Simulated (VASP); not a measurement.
# Mg3Si4H2O12 (Talc) with PBEsol: from relaxation to properties, part 2 of 2

Wanted: the relaxed cell of Mg3Si4H2O12 (Talc) and its properties. The start is a cell from a database of measured crystal structures.

VASP 6.6.1; PBEsol; plane waves and PAW (Mg, Si, H, O).

So far, gap on the k-mesh (eV): step 2 (full relaxation (PBEsol)) 5.22; step 3 (second relaxation) 5.23; step 4 (density, ELF and potential (PBEsol)) 5.23; step 6 (density of states (PBEsol)) 5.23.

### Step 7. Dielectric tensor and Born charges (PBEsol)

The response to a static field gives the electronic dielectric tensor and the Born charges. It needs tightly converged orbitals, hence the small EDIFF.

The input, INCAR:

```
SYSTEM = Mg3Si4H2O12
PREC = Accurate
ENCUT = 520
EDIFF = 1E-08
NELM = 100
ISMEAR = 0
SIGMA = 0.01
LREAL = Auto
ALGO = Fast
GGA = PS
NBANDS = 69
LORBIT = 11
LWAVE = .FALSE.
LCHARG = .FALSE.
KPAR = 8
LEPSILON = .TRUE.
```

The input, POSCAR:

```
Mg3Si4H2O12
1.0
    5.3062335910      0.0013240405     -0.0001091413
    2.6470423934      4.5986763247     -0.0015736300
    1.4318331714      0.0756363837      9.5094615427
Mg Si H O
3 4 2 12
Direct
    0.0000000000      0.0000000000      0.0000000000
    0.3327420992      0.3336679293      0.0000812906
    0.6672579008      0.6663320707      0.9999187094
    0.2588204334      0.9949050573      0.2864523463
    0.7411795666      0.0050949427      0.7135476537
    0.5917058925      0.3284551229      0.2865506526
    0.4082941075      0.6715448771      0.7134493474
    0.9434739278      0.6652340162      0.2123475983
    0.0565260722      0.3347659838      0.7876524017
    0.6360072144      0.3314487828      0.1148851598
    0.3639927856      0.6685512172      0.8851148402
    0.9712554959      0.6652151427      0.1100001432
    0.0287445041      0.3347848573      0.8899998568
    0.3041166327      0.9974337901      0.1148362639
    0.6958833673      0.0025662099      0.8851637361
    0.9101067275      0.1379290169      0.3444879478
    0.0898932725      0.8620709831      0.6555120522
    0.3873804087      0.1831632470      0.3453335116
    0.6126195913      0.8168367530      0.6546664884
    0.4327805601      0.6607877724      0.3450296409
    0.5672194399      0.3392122276      0.6549703591
```

The input, KPOINTS:

```
Automatic mesh
0
Gamma
7 7 4
0 0 0
```

The projector-augmented-wave data sets are Mg, Si, H and O (PBE family, release 64).

Run with:

```console
$ mpirun -np 8 vasp_std
```

Elapsed: 49 min, on 8 MPI ranks of Intel Xeon Platinum 8259CL at 2.50GHz (Skylake/Cascade Lake), shared host; peak memory 27 GiB.

Energies printed during the response cycles are not total energies of the cell.

Numbers from this step:

```yaml
bands: 69
irreducible_k_points: 99
fermi_energy: 1.162 eV
pressure: 0.02446 GPa
```

Electronic dielectric tensor with local fields:

```
2.62 0.00 0.00
0.00 2.62 0.00
0.00 0.00 2.41
```

Born effective charge (e), principal values of the symmetric part by kind of site:

| atom | atoms with these values | low | middle | high | mean |
| --- | --- | --- | --- | --- | --- |
| Mg1 | 1 | 1.76 | 2.03 | 2.04 | 1.94 |
| Mg2 | 2 | 1.79 | 2.01 | 2.03 | 1.94 |
| Si4 | 2 | 2.61 | 3.42 | 3.45 | 3.16 |
| Si6 | 2 | 2.64 | 3.41 | 3.44 | 3.16 |
| H8 | 2 | 0.17 | 0.49 | 0.49 | 0.39 |
| O10 | 4 | -1.84 | -1.55 | -1.55 | -1.65 |
| O12 | 2 | -1.48 | -1.48 | -1.02 | -1.33 |
| O16 | 4 | -2.81 | -1.15 | -1.05 | -1.67 |
| O18 | 2 | -2.82 | -1.10 | -1.06 | -1.66 |

In full for O18:

```
-2.37 -0.76  0.00
-0.76 -1.50  0.00
-0.01  0.00 -1.10
```

The Born charges sum to zero; the printed set may have that rule imposed, so this is no test. The Born charge of O depends strongly on direction, from -2.82 to -1.02 e, beside a nominal -2.

### Step 8. Optical spectrum (PBEsol)

LOPTICS sums transitions from filled to empty bands. NBANDS is raised for it.

The input, INCAR:

```
SYSTEM = Mg3Si4H2O12
PREC = Accurate
ENCUT = 520
EDIFF = 1E-06
NELM = 100
ISMEAR = 0
SIGMA = 0.05
LREAL = Auto
ALGO = Fast
GGA = PS
NBANDS = 216
LORBIT = 11
LWAVE = .FALSE.
LCHARG = .FALSE.
KPAR = 8
LOPTICS = .TRUE.
NEDOS = 1500
CSHIFT = 0.1
```

POSCAR is that of step 7.

The input, KPOINTS:

```
Automatic mesh
0
Gamma
6 6 3
0 0 0
```

Run with:

```console
$ mpirun -np 8 vasp_std
```

It took 10 min on 8 MPI ranks; peak memory 21 GiB; 83 min of CPU time.

These are independent-particle spectra without excitons or local fields, and fine structure depends on the mesh and on CSHIFT.

Numbers from this step:

```
bands                : 216
irreducible k-points : 56
Fermi energy         : 1.281 eV
pressure             : 0.02402 GPa
```

The imaginary dielectric function has structure finer than the step of the table below, so its rows give means over 1 eV, whole bins alone (the curve runs from 0 to 25.0 eV). Peaks (eV: height): xx 10.0: 3.72, 13.4: 3.96; yy 10.0: 4.01, 13.4: 3.85; zz 10.3: 3.74, 16.7: 3.11.

Imaginary dielectric function against photon energy; means over each step:

| photon energy (eV) | xx | yy | zz |
| --- | --- | --- | --- |
| 1 | 0.00266 | 0.00266 | 0.00240 |
| 2 | 0.00579 | 0.00579 | 0.00512 |
| 3 | 0.0101 | 0.0101 | 0.00861 |
| 4 | 0.0179 | 0.0180 | 0.0139 |
| 5 | 0.0823 | 0.0840 | 0.0246 |
| 6 | 0.380 | 0.383 | 0.117 |
| 7 | 0.609 | 0.605 | 0.605 |
| 8 | 1.02 | 1.01 | 0.980 |
| 9 | 2.08 | 2.00 | 1.49 |
| 10 | 3.36 | 3.52 | 2.89 |
| 11 | 2.45 | 2.35 | 3.54 |
| 12 | 2.02 | 2.07 | 3.12 |
| 13 | 3.33 | 3.26 | 2.45 |
| 14 | 3.07 | 3.12 | 2.22 |
| 15 | 2.58 | 2.61 | 2.54 |
| 16 | 1.73 | 1.74 | 2.74 |
| 17 | 1.68 | 1.64 | 2.83 |
| 18 | 1.74 | 1.75 | 2.09 |
| 19 | 1.52 | 1.49 | 1.16 |
| 20 | 1.17 | 1.16 | 0.765 |
| 21 | 0.845 | 0.855 | 0.735 |
| 22 | 0.709 | 0.727 | 0.697 |
| 23 | 0.642 | 0.653 | 0.568 |
| 24 | 0.494 | 0.478 | 0.500 |

Table of real dielectric function by photon energy:

| photon energy (eV) | xx | yy | zz |
| --- | --- | --- | --- |
| 0.0 | 2.68 | 2.68 | 2.67 |
| 0.5 | 2.69 | 2.69 | 2.67 |
| 1.0 | 2.70 | 2.70 | 2.68 |
| 1.5 | 2.71 | 2.71 | 2.70 |
| 2.0 | 2.74 | 2.74 | 2.72 |
| 2.5 | 2.77 | 2.77 | 2.75 |
| 3.0 | 2.82 | 2.82 | 2.79 |
| 3.5 | 2.87 | 2.87 | 2.84 |
| 4.0 | 2.95 | 2.95 | 2.90 |
| 4.5 | 3.05 | 3.05 | 2.97 |
| 5.0 | 3.22 | 3.22 | 3.08 |
| 5.5 | 3.43 | 3.44 | 3.22 |
| 6.0 | 3.31 | 3.32 | 3.44 |
| 6.5 | 3.53 | 3.52 | 3.73 |
| 7.0 | 3.64 | 3.64 | 3.83 |
| 7.5 | 3.74 | 3.74 | 3.69 |
| 8.0 | 3.82 | 3.80 | 3.83 |
| 8.5 | 4.24 | 4.22 | 3.90 |
| 9.0 | 4.37 | 4.36 | 4.07 |
| 9.5 | 3.90 | 4.20 | 4.19 |
| 10.0 | 3.01 | 2.93 | 4.52 |
| 10.5 | 1.91 | 1.65 | 3.13 |
| 11.0 | 1.62 | 1.78 | 2.57 |
| 11.5 | 1.91 | 1.91 | 1.99 |
| 12.0 | 2.24 | 2.28 | 1.29 |
| 12.5 | 2.74 | 2.71 | 1.22 |
| 13.0 | 2.54 | 2.47 | 1.38 |
| 13.5 | 1.07 | 1.22 | 1.21 |
| 14.0 | 0.917 | 0.954 | 1.30 |
| 14.5 | 0.598 | 0.629 | 1.43 |
| 15.0 | 0.228 | 0.129 | 1.60 |
| 15.5 | 0.0143 | -0.0282 | 1.06 |
| 16.0 | 0.173 | 0.164 | 0.730 |
| 16.5 | 0.495 | 0.410 | 0.812 |
| 17.0 | 0.437 | 0.506 | 0.0661 |
| 17.5 | 0.517 | 0.542 | -0.271 |
| 18.0 | 0.303 | 0.316 | -0.826 |
| 18.5 | 0.181 | 0.143 | -0.644 |
| 19.0 | 0.0272 | 0.00718 | -0.648 |
| 19.5 | -0.0456 | -0.0328 | -0.334 |
| 20.0 | -0.0948 | -0.0501 | -0.150 |
| 20.5 | -0.0705 | -0.0456 | 0.0452 |
| 21.0 | 0.0188 | -3.8e-4 | 0.103 |
| 21.5 | 0.0859 | 0.0987 | 0.150 |
| 22.0 | 0.180 | 0.192 | 0.131 |
| 22.5 | 0.192 | 0.190 | 0.138 |
| 23.0 | 0.211 | 0.173 | 0.235 |
| 23.5 | 0.185 | 0.168 | 0.238 |
| 24.0 | 0.271 | 0.235 | 0.271 |
| 24.5 | 0.299 | 0.313 | 0.312 |

Its static limit, 2.68, stands beside 2.55 from the response with local fields; local fields, the finite band count and the meshes make the difference. The mean of ε2 over directions passes 5 % of its top at 5.57 eV, against a least direct gap of 5.23 eV on this mesh, so the first direct transitions are weak, forbidden or few.

### Step 9. Results

| Item | Value |
| --- | --- |
| relaxed volume | 11.05 Å³/atom |
| relaxed conventional cell a, b, c | 5.306, 5.306, 9.617 Å; angles 81.4, 85.4, 60.1° |
| space group after relaxing, within 0.02 Å | P-1 (No. 2) |
| band gap | 5.23 eV, direct |
| gap among the points of the DOS mesh alone, an upper bound | 5.23 eV |
| electronic dielectric constant, mean | 2.55 |
| strongest peak of ε2, mean over directions | 10.1 eV |
| ε1 at zero frequency, no local fields, mean | 2.68 |

**Reading.** With PBEsol, Mg3Si4H2O12 (Talc) relaxes to 11.05 Å³/atom in space group P-1 (held by the symmetry of the run) and has a direct gap of 5.23 eV. Against the listed cell the volume lies +2.3 %. Bands along the symmetry lines (PBEsol): The path shows a direct gap of 5.23 eV (valence top at Γ, conduction bottom at Γ). Dielectric tensor and Born charges (PBEsol): The principal values of the electronic dielectric tensor with local fields are 2.41, 2.62 and 2.62. Dielectric tensor and Born charges (PBEsol): Mean Born effective charge: Mg1 1.94, Mg2 1.94, Si4 3.16, Si6 3.16, H8 0.39, O10 -1.65 e. Semilocal functionals usually underestimate gaps. The bonds form layers, and without a dispersion term the spacing between them, and what depends on it, is unreliable. No search among competing phases was made, and a listed structure need not be the one stable at ambient conditions. All values are for a static lattice at zero temperature.

### A check: projectors in real space

The log of the dielectric run in step 7 has this warning:

```text
 -----------------------------------------------------------------------------
|                                                                             |
|           W    W    AA    RRRRR   N    N  II  N    N   GGGG   !!!           |
|           W    W   A  A   R    R  NN   N  II  NN   N  G    G  !!!           |
|           W    W  A    A  R    R  N N  N  II  N N  N  G       !!!           |
|           W WW W  AAAAAA  RRRRR   N  N N  II  N  N N  G  GGG   !            |
|           WW  WW  A    A  R   R   N   NN  II  N   NN  G    G                |
|           W    W  A    A  R    R  N    N  II  N    N   GGGG   !!!           |
|                                                                             |
|     Linear response in principle supports LREAL = Auto (or                  |
|     LREAL=.TRUE.). However, in some cases we have found that the            |
|     real-space projection is not sufficiently accurate.                     |
|     I strongly recommend that you switch it off by setting                  |
|     LREAL=.FALSE.                                                           |
|                                                                             |
 -----------------------------------------------------------------------------
```

Projectors in real space are an approximation that saves time in large cells, and a response is more sensitive to it than an energy is.

The rerun applies the projectors in reciprocal space. Changes to INCAR:

```diff
-LREAL = Auto
+LREAL = .FALSE.
-KPAR = 8
+KPAR = 1
```

VASP rounds the bands to 80 for these ranks. The runs of the test:

| run | LREAL | gap (eV) | pressure (GPa) | ε∞ xx | ε∞ zz | wall time |
| --- | --- | --- | --- | --- | --- | --- |
| first run | Auto | 5.226 | 0.02 | 2.621 | 2.410 | 49 min |
| rerun | off | 5.226 | 0.04 | 2.621 | 2.410 | 58 min |

The first run was on 8 MPI ranks of Intel Xeon Platinum 8259CL at 2.50GHz (Skylake/Cascade Lake), shared host. The rerun used another build of VASP 6.6.1, on 16 MPI ranks of AMD EPYC (Zen 3) in a virtual machine, shared host.

The pressure goes from 0.02 to 0.04 GPa. The other numbers above are still those of the first settings.

[Lines on the potential files, build, host, timing and source positions are cut from VASP's logs without a mark.]

[Logs are printed without paths, hosts, clocks, repeated set-up lines and the standing remarks that a program may print on its own settings, such as how far it seeks lower states.]

[Hosts, paths, dates, database ids (printed as entryN), source tags and the programs' standing remarks are cut or masked in the printed files.]

[In band tables of VASP the shares of atoms and orbitals are scaled to a sum of 1 inside the atoms' spheres.]
